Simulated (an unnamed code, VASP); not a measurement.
# TiSeS in two plane-wave programs, part 2 of 2

One calculation is typed for both programs; each brings its own data sets. How far apart do they land? The cell is taken from a series of runs on this material, whose earlier steps may have relaxed, scaled, displaced or heated it; both programs get it as it stands.

VASP 6.6.1 and the unnamed code.

So far: Set-up; VASP: zone-centre phonons, PBEsol, pair 1.

**3. The unnamed code: zone-centre phonons, PBEsol, pair 1**

Level of this step: the unnamed code beside VASP: Kohn-Sham DFT, plane waves, PBEsol (unnamed code).

The unnamed code runs on its PAW soft_1 files.

The same cell, functional, mesh and smearing now go to the unnamed code, which takes its cutoff from its data sets.

The input, input.yaml:

```yaml
crystal:
  lattice:
    - [3.4781442889, 0.0, 0.0]
    - [-1.7390721445, 2.9530993257, 0.0]
    - [0.0, 0.0, 30.0]
  atoms:
    - { symbol: Ti, position: [-0.0006374643, -0.0012749286, 0.3353604741] }
    - { symbol: S, position: [0.3349723267, 0.6699446535, 0.3795981189] }
    - { symbol: Se, position: [0.6656651376, 0.3313302751, 0.2817080737] }
  periodic: [true, true, false]
kpoints:
  mp_grid: { grid: [15, 15, 1] }
hamiltonian:
  xc: pbesol
  pseudopotentials: { kind: paw, paw: { folder: soft_1 }, xc_functional: pbe }
scf:
  occupations: { method: methfessel_paxton, width: 0.2 }
output:
  eigenvalues: true
phonons:
  method: dfpt
```

Command:

```
$ dft run input.yaml --threads 8 --pin off --max-ram 16384MiB --backend cpu --events-out ev --progress --plain --runs-dir out
```

Numbers of over 12 decimals in the logs are rounded to 6 here.

The log of the run:

```text
zone centre: on kpoints.mp_grid the ground state, and the responses unless they are solved on pairs of k-points, stand on 64 of the mesh's 225 k-points, reduced under 2 symmetry operations, with k and −k counted as one. Each operation leaves every solved displacement unchanged or reverses it
Engine: dft, x86_64-unknown-linux-gnu
Pseudopotentials: kind: paw
Pseudopotential: Ti, paw, valence charge 12, recommended cutoff 420 eV (normal), soft_1/Ti.paw
Pseudopotential: S, paw, valence charge 6, recommended cutoff 420 eV (normal), soft_1/S.paw
Pseudopotential: Se, paw, valence charge 16, recommended cutoff 420 eV (normal), soft_1/Se.paw
Functional definition: PBEsol
  exchange = pbesol_x
  correlation = pbesol_c
Crystal: 3 atoms, lattice volume = 308.139 Å³
Basis set: ecut = 420 eV, 6001 PW (Γ), exchange–correlation on 48×48×432 points (8 copies of the dense FFT grid, shifted against one another)
Bands: 21, of which v1, the nominal top of the filled ones, is band 17 counted from 1 (16 counted from 0)
Symmetry: 2 space group operations
k-points: 64 of 225 (time reversal used)
Non-local potential: Ti, projectors of the file, l = 0: 3, l = 1: 2, l = 2: 3, l = 3: 1
Non-local potential: S, projectors of the file, l = 0: 2, l = 1: 2, l = 2: 1
Non-local potential: Se, projectors of the file, l = 0: 2, l = 1: 2, l = 2: 3, l = 3: 1
PAW form: soft (Blöchl's): semilocal exchange-correlation on the pseudo side does not see the compensation charge
PAW frozen core: Ti, regenerated for the run's functional, and the local potential with it (the file was generated under x = pbe(κ = 0.804, μ = 0.219515), c = pbe(β = 0.066725))
PAW frozen core: S, regenerated for the run's functional, and the local potential with it (the file was generated under x = pbe(κ = 0.804, μ = 0.219515), c = pbe(β = 0.066725))
PAW frozen core: Se, regenerated for the run's functional, and the local potential with it (the file was generated under x = pbe(κ = 0.804, μ = 0.219515), c = pbe(β = 0.066725))
PAW one-centre angular grid: Ti, 590 points (default); XC on 64 Gauss nodes
PAW one-centre angular grid: S, 110 points (default); XC on 64 Gauss nodes
PAW one-centre angular grid: Se, 590 points (default); XC on 64 Gauss nodes
Initial density: superposition of atomic densities (neutral atoms: chi_scale 0, normalization atom)
Initial wavefunctions: pseudopotential atomic-orbital guess
Functional: x = pbesol(κ = 0.804, μ = 0.123457), c = pbesol(β = 0.046)
SCF iter   1: F=—  HF=-8787.427058 eV  |F-HF|=—  |Δ(HF+E_count)|=         —  Δρ=2.65e-2  dr2=2.73e0  ethr=3.10e-3  ⟨swp⟩=14.4  Hψ=10762  notcnv=0
preconditioner: auto → LDOS  [metal: Δε(μ)=0.096 eV  Ē_g=7.596 eV  σ=0.200 eV  W_gap=0.38  n_scr=18 (ndim 8)  ℏωp=8.5 eV  f_vac=0.767  D(μ)=0.26/eV (n_scr^D=2)  β→1.0]
SCF iter   2: F=—  HF=-8789.135695 eV  |F-HF|=—  |Δ(HF+E_count)|=    1.71e0  S|Δr|=    0.00e0  Δρ=6.84e-2  dr2=2.06e1  ethr=3.10e-3  ⟨swp⟩=4.9  Hψ=4200  notcnv=0  recentre
SCF iter   3: F=—  HF=-8786.829023 eV  |F-HF|=—  |Δ(HF+E_count)|=    2.31e0  S|Δr|=    0.00e0  Δρ=1.39e-2  dr2=8.09e-1  ethr=3.10e-3  ⟨swp⟩=4.4  Hψ=4062  notcnv=0
SCF iter   4: F=—  HF=-8786.714895 eV  |F-HF|=—  |Δ(HF+E_count)|=   1.14e-1  S|Δr|=    0.00e0  Δρ=3.99e-3  dr2=9.83e-2  ethr=2.38e-3  ⟨swp⟩=2.7  Hψ=2374  notcnv=0
SCF iter   5: F=—  HF=-8786.698792 eV  |F-HF|=—  |Δ(HF+E_count)|=   1.61e-2  S|Δr|=    0.00e0  Δρ=1.86e-3  dr2=2.50e-2  ethr=2.89e-4  ⟨swp⟩=2.8  Hψ=2068  notcnv=0
SCF iter   6: F=—  HF=-8786.696021 eV  |F-HF|=—  |Δ(HF+E_count)|=   2.77e-3  S|Δr|=    0.00e0  Δρ=2.74e-4  dr2=8.24e-4  ethr=7.36e-5  ⟨swp⟩=2.8  Hψ=1976  notcnv=0
SCF iter   7: F=—  HF=-8786.695891 eV  |F-HF|=—  |Δ(HF+E_count)|=   1.29e-4  S|Δr|=    0.00e0  Δρ=6.47e-5  dr2=6.25e-5  ethr=2.42e-6  ⟨swp⟩=3.4  Hψ=2534  notcnv=0
SCF iter   8: F=—  HF=-8786.695888 eV  |F-HF|=—  |Δ(HF+E_count)|=   2.88e-6  S|Δr|=    0.00e0  Δρ=2.25e-5  dr2=6.42e-6  ethr=1.84e-7  ⟨swp⟩=3.0  Hψ=2085  notcnv=0
SCF iter   9: F=—  HF=-8786.695896 eV  |F-HF|=—  |Δ(HF+E_count)|=   7.14e-6  S|Δr|=    0.00e0  Δρ=6.81e-6  dr2=1.43e-7  ethr=1.89e-8  ⟨swp⟩=2.9  Hψ=2422  notcnv=0
SCF iter  10: F=—  HF=-8786.695954 eV  |F-HF|=—  |Δ(HF+E_count)|=   5.81e-5  S|Δr|=    0.00e0  Δρ=1.63e-6  dr2=2.73e-8  ethr=4.20e-10  ⟨swp⟩=3.4  Hψ=2961  notcnv=0
SCF iter  11: F=—  HF=-8786.695954 eV  |F-HF|=—  |Δ(HF+E_count)|=   2.03e-8  S|Δr|=    0.00e0  Δρ=2.69e-7  dr2=3.79e-10  ethr=8.03e-11  ⟨swp⟩=2.7  Hψ=1923  notcnv=0
SCF iter  12: F=-8786.695954 eV  HF=-8786.695954 eV  |F-HF|=2.91e-10  |Δ(HF+E_count)|=   3.13e-9  S|Δr|=    0.00e0  Δρ=6.16e-8  dr2=7.01e-12  ethr=1.00e-12  ⟨swp⟩=12.5  Hψ=12077  notcnv=0
SCF 1 converged in 12 iterations: F = -8786.695954 eV  dr2 = 7.01e-12
  greatest PAW one-centre occupation: 1.000 electrons in one spin orbital (limit 2), on the Se atom at site 2 (counted from 0), in its partial waves of l = 2
DFPT response loops at Γ: preconditioner auto → none (partly filled bands, converged f_vac=0.776); β = 0.50; Broyden in place of MSR1
SCF converged after 12 iterations
Stability not checked: this state was not tested for a lower state beside it, because cold or Methfessel-Paxton smearing, or corrected tetrahedra, fill the levels in a way that the test cannot read (fill_not_monotonic; see scf.lower_state_search)
Free energy (F): -8786.695954 eV
Harris-Foulkes:  -8786.695954 eV  (|F-HF|=2.91e-10)
Internal energy: -8786.697562 eV  (E = F + TS)
E sigma→0 (E₀):  -8786.696356 eV
Entropy (-TS):   0.001609 eV (0.536 meV/atom)
Fermi energy:    -5.456726 eV
--- Per-component energies (eV) ---
  E_band       = -1059.528870
  E_kinetic    = 495.707827
  E_local      = -65820.364513  (includes V_loc(G=0)·N_el)
  E_nonlocal   = -257.357911
  E_hartree    = 32605.598448
  E_xc         = -288.057989
  E_vxc        = -318.127925  (∫ρ·V_xc dr)
  E_paw        = -3694.730657  (= ΣΔE_a)
  E_vpaw       = -370.582718  (= ΣTr[D̂ρ^β])
  E_aug_tail   = -0.000433  (compensation charges beyond the density's cutoff)
  E_ewald      = 28171.297881
  E_core_change = 1.209786  (= ΣΔE_core)
  E_smearing   = 0.001609  (= −TS)
  E_closure    = 0.000000  (closes the sum)
  Σ components = -8786.695954   (vs F -8786.695954, Δ=0.00e0)
--- Band table (eV; the first three rows and the last of 64) ---
  k-point 0: bands = [... 13 lower, -8.1608, -7.0385, -5.1230, -5.1005, -5.0431, -4.9586, -4.4475, -1.8044]
  k-point 1: bands = [... 13 lower, -8.2678, -6.8813, -5.6437, -5.5667, -4.8183, -4.6742, -4.2744, -2.0128]
  k-point 2: bands = [... 13 lower, -8.2346, -6.7315, -6.4561, -5.9868, -4.8662, -4.3137, -4.0613, -2.4508]
  k-point 63: bands = [... 13 lower, -8.5840, -8.4693, -7.8234, -7.1945, -4.6345, -4.0534, -3.8760, -2.7112]
--- Phonons (Γ-DFPT): 9 representative perturbations + reference, on 64 of 225 k-points (Σ response iterations 42) ---
  k mesh reduced under 2 symmetry operations, with k and −k counted as one. Each operation leaves every solved displacement unchanged or reverses it
  ASR residual: 6.054e-5 → 0.000e0 eV/Å²; symmetrization residual: 1.778e-5 eV/Å²
  ASR residual per site (eV/Å²): 2.77e-5 6.05e-5 3.49e-5
  Γ frequencies (cm⁻¹): 0.00 0.00 0.00 127.43 130.29 230.20 233.44 243.43 362.03
  non-analytic LO–TO correction: not included (Born effective charges unavailable; polar crystals: no LO–TO splitting at Γ)
```

The job ended after 55 s (8 threads of Intel Xeon Platinum 8581C at 2.10GHz (Emerald Rapids), shared host; peak memory 1.9 GiB).

The column dr2 measures how far the density is from self-consistency, as an energy; F and HF (Harris–Foulkes) agree once it is small.

**4. Side by side**

Known differences besides the potentials themselves: the unnamed code cuts the interaction across the vacuum, VASP repeats the sheet with a dipole correction (LDIPOL); the data sets hold 34 valence electrons in the unnamed code (on its PAW soft_1 files) and 24 in VASP; the cutoff is 420 eV in the unnamed code and 500 eV in VASP; the unnamed code makes its cores anew for this functional, VASP keeps those of its PBE data sets. Total energies have different zeros and are not compared.

Compared:

```
                              quantity  unnamed   VASP  difference
frequency 1 of the sorted lists (cm⁻¹)     0.0  -170.7      +170.7
```

That frequency is where the two lists differ most. Here are all the zone-centre modes by rising frequency (cm⁻¹; imaginary ones negative). Three are rigid translations and should lie at zero:

| program | modes |
| --- | --- |
| unnamed code | 0.0, 0.0, 0.0, 127.4, 130.3, 230.2, 233.4, 243.4, 362.0 |
| VASP | -170.7, -0.3, -0.1, 128.1, 131.6, 230.4, 234.0, 249.6, 461.4 |

Not compared: the zone-centre modes one by one (VASP has an acoustic mode far from zero). Where the cell holds vacuum, a pressure given here is an average over it and none of the material.

**5. VASP: zone-centre phonons, PBEsol, pair 2**

Second derivatives magnify differences that forces hide, and they need a tight electronic threshold.

The input, INCAR:

```
SYSTEM = TiSeS
PREC = Accurate
ENCUT = 500
EDIFF = 1E-08
NELM = 120
ISMEAR = 1
SIGMA = 0.2
LREAL = .FALSE.
ALGO = Normal
GGA = PS
NBANDS = 18
LASPH = .TRUE.
LORBIT = 11
LWAVE = .FALSE.
LCHARG = .FALSE.
ISIF = 2
LDIPOL = .TRUE.
IDIPOL = 3
DIPOL = 0.5 0.5 0.332
LVHAR = .TRUE.
IBRION = 8
GGA_COMPAT = .FALSE.
NELMDL = -8
KPAR = 2
```

The input, POSCAR:

```
TiSeS
1.0
    3.4099453813      0.0000000000      0.0000000000
   -1.7049726907      3.0121613122      0.0000000000
    0.0000000000      0.0000000000     30.0000000000
Ti S Se
1 1 1
Direct
    0.0004554475      0.0009108950      0.3353594147
    0.3318000570      0.6636001141      0.3795971906
    0.6677444954      0.3354889908      0.2817100613
```

The input, KPOINTS:

```
Automatic mesh
0
Gamma
15 15 1
0 0 0
```

Potentials, in the order of the species: Ti_sv, S and Se (PBE family, release 64).

Command:

```
$ mpirun -np 2 vasp_std
```

The log of the run:

```text
[banner, memory and clock lines left out]
running    2 mpi-ranks, on    1 nodes
[...]
[... a notice as in an earlier step ...]

 LDA part: xc-table for (Slater+PW92), standard interpolation
 POSCAR, INCAR and KPOINTS ok, starting setup
[...]
entering main loop
       N       E                     dE             d eps       ncg     rms          rms(c)
DAV:   1     0.170320050371E+03    0.17032E+03   -0.10371E+04  2824   0.967E+02
DAV:   2     0.279813653063E+01   -0.16752E+03   -0.16352E+03  2996   0.239E+02
DAV:   3    -0.224109041015E+02   -0.25209E+02   -0.25081E+02  4006   0.855E+01
DAV:   4    -0.235327892688E+02   -0.11219E+01   -0.11196E+01  3162   0.176E+01
[...]
DAV:  32    -0.202406687545E+02   -0.55531E-07    0.25299E-10  1844   0.898E-05    0.543E-05
DAV:  33    -0.202406687794E+02   -0.24949E-07    0.28026E-10  1622   0.764E-05    0.157E-05
DAV:  34    -0.202406687832E+02   -0.38040E-08    0.42107E-10  1536   0.391E-05
   1 F= -.20240669E+02 E0= -.20241237E+02  d E =0.170558E-02
[...]
RMM:  15    -0.750347747956E-01    0.19743E-07   -0.32701E-08  6261   0.648E-05    0.487E-06
RMM:  16    -0.750348012241E-01   -0.26429E-07   -0.27117E-08  6173   0.421E-05    0.142E-06
RMM:  17    -0.750348059647E-01   -0.47406E-08    0.22952E-09  6265   0.275E-05    0.124E-06
 first order change of Fermi-energy  -0.57242E-01
 force on displaced ion       3 direction 2 :   0.000  -2.921   0.209
 Linear response progress:
  Degree of freedom:   9/  9
       N       E                     dE             d eps       ncg     rms          rms(c)
RMM:   1    -0.151159207871E+00   -0.15116E+00   -0.13768E-01  4825   0.259E+00
RMM:   2    -0.120629397033E+00    0.30530E-01   -0.15698E-02  4624   0.643E-01    0.225E-01
RMM:   3    -0.117969180025E+00    0.26602E-02   -0.12704E-02  4632   0.446E-01    0.185E-01
RMM:   4    -0.116493321605E+00    0.14759E-02   -0.17221E-03  4342   0.294E-01    0.103E-01
[...]
RMM:  20    -0.116996260562E+00    0.38610E-06   -0.14072E-07  5757   0.769E-05    0.114E-05
RMM:  21    -0.116996058915E+00    0.20165E-06   -0.10115E-07  5610   0.565E-05    0.653E-06
RMM:  22    -0.116996061906E+00   -0.29905E-08   -0.67416E-08  6096   0.340E-05    0.536E-06
 first order change of Fermi-energy  -0.54876E+00
 force on displaced ion       3 direction 3 :  -0.000   0.224  -4.123
 Linear response finished
```

OUTCAR, selected parts (step 5):

```text
  Total       -0.1474806     -0.8142785      0.0471408      0.0000000     -0.0018305      0.0000000
  in kB       -0.7668291     -4.2338616      0.2451098      0.0000000     -0.0095177      0.0000000
  external PRESSURE =      -1.5851936 kB  Pullay stress =       0.0000000 kB

 POSITION                                       TOTAL-FORCE (eV/Angst)
 -----------------------------------------------------------------------------------
     -0.00000      0.00274     10.06078         0.000000     -0.000467      0.006262
     -0.00000      1.99887     11.38792         0.000000     -0.000363      0.019417
      1.70497      1.01055      8.45130        -0.000000      0.000829     -0.025679
 -----------------------------------------------------------------------------------
    total drift:                                0.000000      0.000020      0.000137

[... 1 part as in an earlier step ...]

[... 1 further part left out ...]
```

**6. The unnamed code: zone-centre phonons, PBEsol, pair 2**

The same cell, functional, mesh and smearing now go to the unnamed code, which takes its cutoff from its data sets.

The cell is taken from a series of runs on this material, whose earlier steps may have relaxed, scaled, displaced or heated it; both programs get it as it stands.

input.yaml, the sections that differ from step 3:

```yaml
crystal:
  lattice:
    - [3.4099453813, 0.0, 0.0]
    - [-1.7049726907, 3.0121613122, 0.0]
    - [0.0, 0.0, 30.0]
  atoms:
    - { symbol: Ti, position: [0.0004554475, 0.000910895, 0.3353594147] }
    - { symbol: S, position: [0.3318000571, 0.6636001141, 0.3795971906] }
    - { symbol: Se, position: [0.6677444954, 0.3354889908, 0.2817100613] }
  periodic: [true, true, false]
# kpoints, hamiltonian, scf, output, phonons: as in step 3
```

Command:

```
$ dft run input.yaml --threads 8 --pin off --max-ram 16384MiB --backend cpu --events-out ev --progress --plain --runs-dir out
```

The log of the run:

```text
[...]
Crystal: 3 atoms, lattice volume = 308.139 Å³
Basis set: ecut = 420 eV, 5999 PW (Γ), exchange–correlation on 48×48×432 points (8 copies of the dense FFT grid, shifted against one another)
Bands: 21, of which v1, the nominal top of the filled ones, is band 17 counted from 1 (16 counted from 0)
Symmetry: 2 space group operations
k-points: 64 of 225 (time reversal used)
[...]
k-point 2: bands = [... 13 lower, -8.1048, -6.8008, -6.5508, -5.8173, -4.9356, -4.2413, -4.0457, -2.5071]
  k-point 63: bands = [... 13 lower, -8.5841, -8.4218, -7.8366, -7.2129, -4.6665, -4.0959, -3.7380, -2.7654]
[...]
ASR residual: 3.611e-5 → 0.000e0 eV/Å²; symmetrization residual: 2.113e-5 eV/Å²
  ASR residual per site (eV/Å²): 1.50e-5 3.61e-5 1.65e-5
  Γ frequencies (cm⁻¹): 0.00 0.00 0.00 126.79 130.91 230.23 233.40 243.52 362.04
[...]
[key lines of the parts left out:]
SCF converged after 13 iterations
Free energy (F): -8786.695956 eV
Fermi energy:    -5.457480 eV
```

The job ended after 51 s (8 threads of Intel Xeon Platinum 8581C at 2.10GHz (Emerald Rapids), shared host; peak memory 1.9 GiB).

**7. Side by side**

What differs besides the data sets and the points named for the pairs above, as far as they apply: the data sets hold 34 valence electrons in the unnamed code (on its PAW soft_1 files) and 24 in VASP. Total energies have different zeros and are not compared.

Compared:

```
                              quantity  unnamed   VASP  difference
frequency 1 of the sorted lists (cm⁻¹)     0.0  -170.7      +170.7
```

That frequency is where the two lists differ most. Here are all the zone-centre modes by rising frequency (cm⁻¹; imaginary ones negative). Three are rigid translations and should lie at zero:

```
program                                                         modes
 unnamed      0.0, 0.0, 0.0, 126.8, 130.9, 230.2, 233.4, 243.5, 362.0
   VASP  -170.7, -0.1, -0.1, 127.5, 131.7, 230.7, 233.7, 249.7, 461.4
```

Not compared: the zone-centre modes one by one (VASP has an acoustic mode far from zero). Where the cell holds vacuum, a pressure given here is an average over it and none of the material.

**8. What came out**

| Item | Value |
| --- | --- |
| difference in frequency 1 of the sorted lists (zone-centre phonons, PBEsol, pair 1) | 171 cm⁻¹ |
| difference in frequency 1 of the sorted lists (zone-centre phonons, PBEsol, pair 2) | 171 cm⁻¹ |

**Reading.** The difference in frequency 1 of the sorted lists is 171 cm⁻¹ (zone-centre phonons, PBEsol, pair 1). The data sets hold unlike numbers of valence electrons (34 in the unnamed code and 24 in VASP), so part of the differences may come from the potentials. What causes the difference of the zone-centre phonons, PBEsol, pair 1 pair stays open here. What causes the difference of the zone-centre phonons, PBEsol, pair 2 pair stays open here. How closely two codes agree says nothing of how well the functional describes the real material.

**Rerun: the dipole correction in a response run**

The input of VASP's phonon run in step 5 combines linear response (IBRION = 8) with the dipole correction (LDIPOL). VASP doesn't warn of that, but in this version the combination can spoil the modes that move atoms along the normal. The modes show it: a free slab can be moved in any direction at no cost, so three of them must be zero, yet only two lie within 10 cm⁻¹ of zero.

The rerun leaves the dipole correction out. Changes to INCAR:

```diff
-LDIPOL = .TRUE.
-IDIPOL = 3
-DIPOL = 0.5 0.5 0.332
-LVHAR = .TRUE.
-KPAR = 2
+KPAR = 16
```

KPAR shares the k points among the ranks. The runs side by side:

| run | LDIPOL |
| --- | --- |
| first run | on |
| rerun | off |
| finite displacements | on |

The modes in cm⁻¹, with imaginary ones negative and each column sorted, so that a row need not be the same vibration throughout:

| no. | first run | rerun | finite displacements | unnamed code, unchanged |
| --- | --- | --- | --- | --- |
| 1 | -170.7 | -0.1 | -0.2 | 0.0 |
| 2 | -0.1 | -0.1 | -0.1 | 0.0 |
| 3 | -0.1 | -0.1 | 0.0 | 0.0 |
| 4 | 127.5 | 127.5 | 127.7 | 126.8 |
| 5 | 131.7 | 131.4 | 131.7 | 130.9 |
| 6 | 230.7 | 230.7 | 230.6 | 230.2 |
| 7 | 233.7 | 233.7 | 233.8 | 233.4 |
| 8 | 249.7 | 243.8 | 243.8 | 243.5 |
| 9 | 461.4 | 362.4 | 362.6 | 362.0 |

Finite displacements (IBRION = 6) are an independent check, and do work with the dipole correction. Row by row, the rerun and that check differ by at most 0.3 cm⁻¹. The first run was on 2 MPI ranks of Intel Xeon 6975P-C (Granite Rapids), shared host. The new runs used another build of VASP 6.6.1, on 16 MPI ranks of AMD EPYC (Zen 3) in a virtual machine, shared host.

Other runs of this study shared this setting, and were rerun too (modes are numbered from the lowest):

| run | quantity | first | rerun |
| --- | --- | --- | --- |
| PBEsol phonon run, first cell vector 3.478 Å | mode 1 (cm⁻¹) | -170.7 | -0.2 |
|  | mode 9 (cm⁻¹) | 461.4 | 362.3 |

Row by row, the first run and the rerun differ most at no. 1 (-170.7 against -0.1 cm⁻¹), no. 8 (249.7 against 243.8 cm⁻¹) and no. 9 (461.4 against 362.4 cm⁻¹). Row by row, the rerun and the unnamed code differ by at most 0.7 cm⁻¹. These values supersede the first ones. Other numbers and conclusions above still rest on the first settings, and may be off too.

[Lines on the potential files, build, host, timing and source positions are cut from VASP's logs without a mark.]

[Logs are printed without paths, hosts, clocks, repeated set-up lines and the standing remarks that a program may print on its own settings, such as how far it seeks lower states.]

[Hosts, paths, dates, database ids (printed as entryN), source tags and the programs' standing remarks are cut or masked in the printed files.]

[VASP runs that did not converge can be left out without a line of their own.]
